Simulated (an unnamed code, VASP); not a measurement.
# GaP in two plane-wave programs

Wanted: the spread between two codes on one cell, functional and k mesh. The cell is taken from a series of runs on this material, whose earlier steps may have relaxed, scaled, displaced or heated it; both programs get it as it stands.

Program: the unnamed code. Level of theory: plane waves, with VASP 6.6.1 beside it; G0W0 gap at PBE0 form with 50 % exact exchange. Results are calculated unless marked as measured.

## Step 1: Starting point

The structure is cubic, space group F-43m (No. 216). The conventional cell has a = 5.451 Å, b = 5.451 Å, c = 5.451 Å, α = 90.00°, β = 90.00°, γ = 90.00°. Nearest to Ga lie 4 P at 2.36 Å. P has 4 Ga at 2.36 Å nearest. Farther neighbours are not listed.

Structure file:

```xyz
2
Lattice="0.0000 2.7252 2.7252 2.7252 0.0000 2.7252 2.7252 2.7252 0.0000" Properties=species:S:1:pos:R:3 pbc="T T T"
Ga    0.0000    0.0000    0.0000
P     1.3626    1.3626    1.3626
```

## Step 2: VASP: G0W0 gap, PBE0 form with 50 % exact exchange

Quasiparticle shifts depend on high empty states and on the cores, so they are the hardest test of two PAW sets.

Lines of VASP's logs that name or quote its potential files are left out.

The run reads the wave functions of an earlier VASP run, which isn't shown here.

The input, INCAR:

```
SYSTEM = GaP
PREC = Accurate
ENCUT = 430
ISMEAR = 0
SIGMA = 0.01
LREAL = .FALSE.
LHFCALC = .TRUE.
AEXX = 0.25
GGA = PE
LASPH = .TRUE.
NBANDS = 184
PRECFOCK = Fast
ALGO = EVGW0
NELMGW = 1
ENCUTGW = 150
NOMEGA = 64
NBANDSGW = 24
LWAVE = .FALSE.
LCHARG = .FALSE.
```

The input, POSCAR:

```
GaP
1.0
    0.0000000000      2.7252500000      2.7252500000
    2.7252500000      0.0000000000      2.7252500000
    2.7252500000      2.7252500000      0.0000000000
Ga P
1 1
Direct
    0.0000000000      0.0000000000      0.0000000000
    0.2500000000      0.2500000000      0.2500000000
```

The input, KPOINTS:

```
Automatic mesh
0
Gamma
6 6 6
0 0 0
```

The projector-augmented-wave data sets are Ga_d_GW and P_GW (PBE family, release 64).

Command:

```
> mpirun -np 8 vasp_std
```

Numbers of over 12 decimals in the logs are rounded to 6 here.

Output:

```text
[banner, memory and clock lines left out]
running    8 mpi-ranks, on    1 nodes
 distrk:  each k-point on    8 cores,    1 groups
 distr:  one band on    1 cores,    8 groups

 POSCAR found type information on POSCAR GaP
 POSCAR found :  2 types and       2 ions
|                                                                             |
|           W    W    AA    RRRRR   N    N  II  N    N   GGGG   !!!           |
|           W    W   A  A   R    R  NN   N  II  NN   N  G    G  !!!           |
|           W    W  A    A  R    R  N N  N  II  N N  N  G       !!!           |
|           W WW W  AAAAAA  RRRRR   N  N N  II  N  N N  G  GGG   !            |
|           WW  WW  A    A  R   R   N   NN  II  N   NN  G    G                |
|           W    W  A    A  R    R  N    N  II  N    N   GGGG   !!!           |
|                                                                             |
|     For optimal performance we recommend to set                             |
|       NCORE = 2 up to number-of-cores-per-socket                            |
|     NCORE specifies how many cores store one orbital (NPAR=cpu/NCORE).      |
|     This setting can greatly improve the performance of VASP for DFT.       |
|     The default, NCORE=1 might be grossly inefficient on modern             |
|     multi-core architectures or massively parallel machines. Do your [...]  |
|     Unfortunately you need to use the default for GW and RPA                |
|     calculations (for HF NCORE is supported but not extensively tested      |
|     yet).                                                                   |
|                                                                             |

|                                                                             |
|           W    W    AA    RRRRR   N    N  II  N    N   GGGG   !!!           |
|           W    W   A  A   R    R  NN   N  II  NN   N  G    G  !!!           |
|           W    W  A    A  R    R  N N  N  II  N N  N  G       !!!           |
|           W WW W  AAAAAA  RRRRR   N  N N  II  N  N N  G  GGG   !            |
|           WW  WW  A    A  R   R   N   NN  II  N   NN  G    G                |
|           W    W  A    A  R    R  N    N  II  N    N   GGGG   !!!           |
|                                                                             |
|     The default for ENCUTGWSOFT is different in this version of VASP.       |
|     please manually set ENCUTGWSOFT =150 in the INCAR file.                 |
|                                                                             |

 LDA part: xc-table for (Slater+PW92), standard interpolation
 found WAVECAR, reading the header
 POSCAR, INCAR and KPOINTS ok, starting setup
 FFT: planning ... GRIDC
 FFT: planning ... GRID_SOFT
 FFT: planning ... GRID
 reading WAVECAR
 the WAVECAR file was read successfully
 initial charge from wavefunction

 The Fermi energy was updated, please check that it is located mid-gap
 values below the HOMO (VB) or above the LUMO (CB) will cause erroneous energies
 E-fermi :   5.0610

 calculate exact exchange contribution
 the WAVEDER file was read successfully
energies w=
    0.000    0.000    0.488    0.000    0.975    0.000    1.459    0.000
    1.941    0.000    2.418    0.000    2.890    0.000    3.357    0.000
    3.818    0.000    4.273    0.000    4.722    0.000    5.164    0.000
    5.600    0.000    6.031    0.000    6.456    0.000    6.876    0.000
    7.292    0.000    7.704    0.000    8.113    0.000    8.519    0.000
    8.924    0.000    9.329    0.000    9.734    0.000   10.139    0.000
   10.548    0.000   10.959    0.000   11.375    0.000   11.796    0.000
   12.224    0.000   12.661    0.000   13.107    0.000   13.565    0.000
   14.036    0.000   14.522    0.000   15.026    0.000   15.550    0.000
   16.097    0.000   16.670    0.000   17.272    0.000   17.909    0.000
   18.585    0.000   19.305    0.000   20.076    0.000   20.906    0.000
   21.805    0.000   22.783    0.000   23.854    0.000   25.035    0.000
   26.346    0.000   27.813    0.000   29.468    0.000   31.353    0.000
   33.523    0.000   36.048    0.000   39.027    0.000   42.596    0.000
   46.951    0.000   52.382    0.000   59.340    0.000   68.565    0.000
   81.366    0.000  100.288    0.000  131.035    0.000  189.566    0.000
 responsefunction array rank=     176
 LDA part: xc-table for (Slater+PW92), standard interpolation

 allocating   8 responsefunctions rank=   176
 shmem allocating  64 responsefunctions rank=   176
 response function shared by NCSHMEM nodes    1
 Doing            8  frequencies on each core in blocks of           64
NQ=   1    0.0000    0.0000    0.0000,
|.........|.........|.........|.........|.........|.........|.........|.........
 performed        821000 updates of chi_q(r,r)
 total number of BLAS operations        187.75 Gflops
NQ=   2    0.1667    0.0000    0.0000,
|.........|.........|.........|.........|.........|.........|.........|.........
 performed       2243000 updates of chi_q(r,r)
 total number of BLAS operations        520.46 Gflops
NQ=   3    0.3333    0.0000    0.0000,
|.........|.........|.........|.........|.........|.........|.........|.........
 performed       3665000 updates of chi_q(r,r)
 total number of BLAS operations        830.24 Gflops
NQ=   4    0.5000    0.0000    0.0000,
|.........|.........|.........|.........|.........|.........|.........|.........
 performed       4875000 updates of chi_q(r,r)
 total number of BLAS operations       1103.52 Gflops
NQ=   5    0.1667    0.1667    0.0000,
|.........|.........|.........|.........|.........|.........|.........|.........
 performed       6297000 updates of chi_q(r,r)
 total number of BLAS operations       1428.49 Gflops
NQ=   6    0.3333    0.1667    0.0000,
|.........|.........|.........|.........|.........|.........|.........|.........
 performed       8478000 updates of chi_q(r,r)
 total number of BLAS operations       1880.94 Gflops
NQ=   7    0.5000    0.1667    0.0000,
|.........|.........|.........|.........|.........|.........|.........|.........
 performed      10659000 updates of chi_q(r,r)
 total number of BLAS operations       2373.58 Gflops
NQ=   8   -0.3333    0.1667    0.0000,
|.........|.........|.........|.........|.........|.........|.........|.........
 performed      12840000 updates of chi_q(r,r)
 total number of BLAS operations       2854.56 Gflops
NQ=   9   -0.1667    0.1667    0.0000,
|.........|.........|.........|.........|.........|.........|.........|.........
 performed      14739000 updates of chi_q(r,r)
 total number of BLAS operations       3263.21 Gflops
NQ=  10    0.3333    0.3333    0.0000,
|.........|.........|.........|.........|.........|.........|.........|.........
 performed      16161000 updates of chi_q(r,r)
 total number of BLAS operations       3592.05 Gflops
NQ=  11    0.5000    0.3333    0.0000,
|.........|.........|.........|.........|.........|.........|.........|.........
 performed      18342000 updates of chi_q(r,r)
 total number of BLAS operations       4108.43 Gflops
NQ=  12   -0.3333    0.3333    0.0000,
|.........|.........|.........|.........|.........|.........|.........|.........
 performed      20241000 updates of chi_q(r,r)
 total number of BLAS operations       4557.92 Gflops
NQ=  13    0.5000    0.5000    0.0000,
|.........|.........|.........|.........|.........|.........|.........|.........
 performed      21327000 updates of chi_q(r,r)
 total number of BLAS operations       4821.12 Gflops
NQ=  14    0.5000    0.3333    0.1667,
|.........|.........|.........|.........|.........|.........|.........|.........
 performed      23773000 updates of chi_q(r,r)
 total number of BLAS operations       5393.49 Gflops
NQ=  15   -0.3333    0.3333    0.1667,
|.........|.........|.........|.........|.........|.........|.........|.........
 performed      26078000 updates of chi_q(r,r)
 total number of BLAS operations       5914.05 Gflops
NQ=  16   -0.3333    0.5000    0.1667,
|.........|.........|.........|.........|.........|.........|.........|.........
 performed      27986000 updates of chi_q(r,r)
 total number of BLAS operations       6365.64 Gflops
 resolving degeneracies of screened two electron integrals

 calculate QP shifts <psi_nk| G(iteration)W_0 |psi_nk>: iteration 1
 entering main loop
```

OUTCAR, selected parts (step 2):

```text
ion  position               nearest neighbor table
   1  0.000  0.000  0.000-   2 2.36   2 2.36   2 2.36   2 2.36
   2  0.250  0.250  0.250-   1 2.36   1 2.36   1 2.36   1 2.36

  LATTYP: Found a face centered cubic cell.
 ALAT       =     5.4505000000

 Subroutine GETGRP returns: Found 24 space group operations
 (whereof 24 operations were pure point group operations)

The static configuration has the point symmetry T_d .

 Found     16 irreducible k-points:

   k-points           NKPTS =     16   k-points in BZ     NKDIM =    216   number of bands    NBANDS=    184

   dimension x,y,z NGX =    28 NGY =   28 NGZ =   28
   dimension x,y,z NGXF=    56 NGYF=   56 NGZF=   56

   ENCUT  =  430.0 eV  31.60 Ry    5.62 a.u.   6.52  6.52  6.52*2*pi/ulx,y,z

   NELECT =      18.0000    total number of electrons

  energy-cutoff  :      430.00
  volume of cell :       40.48
      direct lattice vectors                 reciprocal lattice vectors
     0.000000000  2.725250000  2.725250000    -0.183469406  0.183469406  0.183469406
     2.725250000  0.000000000  2.725250000     0.183469406 -0.183469406  0.183469406
     2.725250000  2.725250000  0.000000000     0.183469406  0.183469406 -0.183469406

 k-points in reciprocal lattice and weights: Automatic mesh
   0.00000000  0.00000000  0.00000000       0.005
   0.16666667  0.00000000  0.00000000       0.037
   0.33333333  0.00000000  0.00000000       0.037
   0.50000000  0.00000000  0.00000000       0.019
   0.16666667  0.16666667  0.00000000       0.028
   0.33333333  0.16666667  0.00000000       0.111
   0.50000000  0.16666667  0.00000000       0.111
  -0.33333333  0.16666667  0.00000000       0.111
  -0.16666667  0.16666667  0.00000000       0.056
[...]
-0.33333333  0.33333333  0.16666667       0.111
  -0.33333333  0.50000000  0.16666667       0.056

 E-fermi :   5.0610

 QP shifts <psi_nk| G(iteration)W_0 |psi_nk>: iteration 1
 for sc-GW calculations column KS-energies equals QP-energies in previous step
 and V_xc(KS)=  KS-energies - (<T + V_ion + V_H > + <T+V_H+V_ion>^1  + <V_x>^1)
 k-point   1 :       0.0000    0.0000    0.0000
  band No.  KS-energies  QP-energies   sigma(KS)   V_xc(KS)     V^pw_x(r,r')   Z            occupation Imag(sigma)
    ...
      6     -10.2959      -9.6119     -12.5460     -13.5305     -18.6580       0.6948       2.0000       0.8858
      7       3.5722       3.5255     -13.4211     -13.3627     -14.4340       0.7994       2.0000       0.0363
      8       3.5722       3.5255     -13.4211     -13.3627     -14.4340       0.7994       2.0000       0.0363
      9       3.5722       3.5255     -13.4211     -13.3627     -14.4340       0.7994       2.0000       0.0363
     10       7.0301       6.8605     -10.8155     -10.6052      -6.7873       0.8066       0.0000      -0.0350
     11       9.0511       8.7844      -9.9448      -9.6132      -5.7931       0.8044       0.0000      -0.0452
     12       9.0511       8.7844      -9.9448      -9.6132      -5.7931       0.8044       0.0000      -0.0452
     13       9.0511       8.7844      -9.9448      -9.6132      -5.7931       0.8044       0.0000      -0.0452
    ...

 k-point   2 :       0.1667    0.0000    0.0000
  band No.  KS-energies  QP-energies   sigma(KS)   V_xc(KS)     V^pw_x(r,r')   Z            occupation Imag(sigma)
    ...
      6      -9.9141      -9.2381     -12.6646     -13.6314     -18.6845       0.6991       2.0000       0.8540
      7       1.0222       1.0505     -12.8036     -12.8395     -14.3960       0.7857       2.0000       0.0469
      8       3.1744       3.1306     -13.2296     -13.1748     -14.3176       0.7988       2.0000       0.0370
      9       3.1744       3.1306     -13.2296     -13.1748     -14.3176       0.7988       2.0000       0.0370
     10       7.5837       7.3867     -10.4155     -10.1708      -6.4032       0.8053       0.0000      -0.0387
     11       9.6460       9.3658     -10.0775      -9.7270      -5.7772       0.7992       0.0000      -0.0493
     12       9.6460       9.3658     -10.0775      -9.7270      -5.7772       0.7992       0.0000      -0.0493
     13      10.2654       9.9427     -10.4089     -10.0013      -5.9507       0.7917       0.0000      -0.0549
    ...

 k-point   3 :       0.3333    0.0000    0.0000
  band No.  KS-energies  QP-energies   sigma(KS)   V_xc(KS)     V^pw_x(r,r')   Z            occupation Imag(sigma)
    ...
      6      -8.8897      -8.2391     -13.0052     -13.9213     -18.7619       0.7101       2.0000       0.7545
      7      -2.1606      -1.9955     -12.3307     -12.5517     -15.1291       0.7468       2.0000       0.1040
      8       2.5799       2.5404     -13.0575     -13.0078     -14.3112       0.7951       2.0000       0.0394
      9       2.5799       2.5404     -13.0575     -13.0078     -14.3112       0.7951       2.0000       0.0394
     10       7.0063       6.8065     -10.2348      -9.9883      -6.3844       0.8105       0.0000      -0.0380
     11      10.0305       9.7307      -9.8351      -9.4595      -5.4629       0.7982       0.0000      -0.0552
     12      10.0305       9.7307      -9.8351      -9.4595      -5.4629       0.7982       0.0000      -0.0552
     13      12.9952      12.4978      -9.6922      -9.0431      -4.4711       0.7663       0.0000      -0.1162
    ...

 k-point   4 :       0.5000    0.0000    0.0000
  band No.  KS-energies  QP-energies   sigma(KS)   V_xc(KS)     V^pw_x(r,r')   Z            occupation Imag(sigma)
    ...
      6      -8.0647      -7.4286     -13.4140     -14.2997     -18.9829       0.7183       2.0000       0.6758
      7      -3.7508      -3.4990     -11.8530     -12.1966     -15.2257       0.7329       2.0000       0.1827
      8       2.3428       2.3047     -13.0119     -12.9640     -14.3386       0.7935       2.0000       0.0406
      9       2.3428       2.3047     -13.0119     -12.9640     -14.3386       0.7935       2.0000       0.0406
     10       6.7600       6.5623     -10.2538     -10.0101      -6.4627       0.8111       0.0000      -0.0373
     11       9.9080       9.6035      -9.6556      -9.2753      -5.3374       0.8005       0.0000      -0.0550
     12       9.9080       9.6035      -9.6556      -9.2753      -5.3374       0.8005       0.0000      -0.0550
     13      13.5385      12.9051      -7.9998      -7.1821      -2.8401       0.7746       0.0000      -0.1333
    ...

[... 4 further parts left out ...]
```

## Correction: the share of exact exchange, and the frequency grid

The two programs did not start from the same functional. The comparison was meant to have 50 % exact exchange, as the headings say and as the unnamed code was given, but the INCAR of VASP's run of step 2 has AEXX = 0.25. That is a valid input, so VASP had no reason to object, and the first comparison says nothing about the programs. The ground state, the empty bands and the GW step all have to be run again with the right share.

The frequency grid is coarse too. NOMEGA = 64 has to cover frequencies up to 190 eV, and near 10 eV its points are 0.40 eV apart. Unless CSHIFT is set, fewer frequencies also mean a wider broadening of the response, and a wide broadening shifts the quasiparticle levels.

The rerun takes more frequencies, sets the end of the grid's dense part (OMEGAMAX), and fixes CSHIFT so that grid and broadening can be tested one at a time. After a fresh ground state and empty bands, the GW step runs with these changes:

```diff
-AEXX = 0.25
+AEXX = 0.5
-NOMEGA = 64
+NOMEGA = 384
+MAXMEM = 1400
+OMEGAMAX = 30
+CSHIFT = 0.2
```

MAXMEM only caps each rank's memory. The series that tests it:

| run | NOMEGA | OMEGAMAX (eV) | CSHIFT (eV) | spacing near 10 eV (eV) | gap (eV) |
| --- | --- | --- | --- | --- | --- |
| first run | 64 | default | default | 0.40 | 2.665 |
| with AEXX mended | 64 | default | default | 0.45 | 3.127 |
| test | 192 | 30 | 0.4 | 0.30 | 3.131 |
| test | 192 | 30 | 0.2 | 0.30 | 3.123 |
| rerun | 384 | 30 | 0.2 | 0.15 | 3.122 |

Doubling the grid from 192 to 384 points moves the gap by 1 meV. Halving the broadening from 0.4 to 0.2 eV moves it by 8 meV. The rerun is thus converged in the frequency integration to about 0.02 eV. The first run was on 8 MPI ranks of Intel Xeon 6975P-C (Granite Rapids), shared host. The new runs used another build of VASP 6.6.1, on 8 MPI ranks of AMD EPYC (Zen 4) in a virtual machine, shared host.

The quasiparticle gap on this mesh is 3.12 eV, not 2.67 eV: the first set-up put it 0.46 eV (15 %) too low. The smallest direct gap goes from 3.33 to 3.91 eV. The reruns keep the bands, response cutoff and k mesh of the first, so they say nothing about convergence in those.

(Part 1 of 2 ends here.)

[Lines on the potential files, build, host, timing and source positions are cut from VASP's logs without a mark.]

[Logs are printed without paths, hosts, clocks, repeated set-up lines and the standing remarks that a program may print on its own settings, such as how far it seeks lower states.]

[Hosts, paths, dates, database ids (printed as entryN), source tags and the programs' standing remarks are cut or masked in the printed files.]
